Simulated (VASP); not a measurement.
Write the native input for VASP 6.6.1 that does the following.

```
Task                   : relaxation of cell and atoms
Functional             : LDA
Potentials or basis    : VASP PAW LDA potentials, release 64 (Mg_sv)
Cutoff                 : 600 eV
k mesh                 : 11 × 11 × 6
Occupations            : fermi-dirac, width 0.1 eV
Spin                   : no spin polarisation
Dipole correction      : no
Further INCAR settings : ALGO = Normal; EDIFF = 1e-07; IBRION = 2; EDIFFG = -0.01; NSW = 80; ISIF = 3
```

The structure of Mg lies in POSCAR:

```
Mg
1.0
    3.2092715325      0.0000000000      0.0000000000
   -1.6046357662      2.7793106748      0.0000000000
    0.0000000000      0.0000000000      5.2103300000
Mg
2
Direct
    0.3333333333      0.6666666667      0.2500000000
    0.6666666667      0.3333333333      0.7500000000
```

One way to write it, as run:

INCAR

```
SYSTEM = Mg
PREC = Accurate ; ENCUT = 600
EDIFF = 1E-7 ; ISMEAR = -1
SIGMA = 0.1 ; LREAL = .FALSE.
LASPH = .TRUE. ; NELM = 120
ALGO = Normal ; ISIF = 3
LWAVE = .FALSE. ; LCHARG = .FALSE.
IBRION = 2 ; NSW = 80
EDIFFG = -0.01 ; GGA_COMPAT = .FALSE.
NELMIN = 4
```

KPOINTS

```
Automatic mesh
0
G
  11 11 6
  0 0 0
```

Potentials or basis: VASP PAW LDA potentials, release 64 (Mg_sv).

The run is started by

```console
$ cat potpaw_LDA.64/Mg_sv/POTCAR > POTCAR
$ mpirun -np 1 vasp_std > vasp.out
```

It gave:

```
Relaxed volume                        : 21.33 Å³/atom
Relaxed cell                          : a = 3.118 Å, b = 3.118 Å, c = 5.064 Å, α = 90.00°, β = 90.00°, γ = 120.00°
Space group after relaxing (to 0.1 Å) : P6_3/mmc (No. 194)
Energy gained by relaxing             : 18.0 meV/atom
Ionic steps                           : 3
Pressure after relaxing               : 0.0 GPa
Band gap on the k mesh                : zero (bands 10 and 11 overlap by 2.15 eV)
```

Caveat: the cutoff is under 1.25 times the usual one of these potentials, so pressure, stress and relaxed cells hold a basis-set (Pulay) error.

Run time: 120 s on 1 thread of Intel(R) Xeon(R) Platinum 8488C (Sapphire Rapids) (shared host), peak memory 0.17 GiB.

Checking the settings:

There is a fault in the input of the VASP run above. ENCUT = 600 eV leaves little margin over the default cutoff (ENMAX) of the Mg_sv potential. An incomplete basis shows most in the stress, where it acts as a false pressure (Pulay stress), and so also in a relaxed cell. The usual choice for stresses is about 1.3 times the largest ENMAX.

So the calculation was run again with this line in the INCAR, all else as before:

```
ENCUT = 650
```

|  | first run | second run |
| --- | --- | --- |
| relaxed volume per atom (Å³) | 21.33 | 21.24 |
| relaxed length of the first cell vector (Å) | 3.118 | 3.114 |
| relaxed length of the third cell vector (Å) | 5.064 | 5.057 |

Here the values hardly move, which could only be known by checking.

Both runs used VASP 6.6.1, the later one in a build with local bug fixes that don't change this comparison. The second took 46 s on one core of an Intel Xeon 6975P-C, on a shared host.
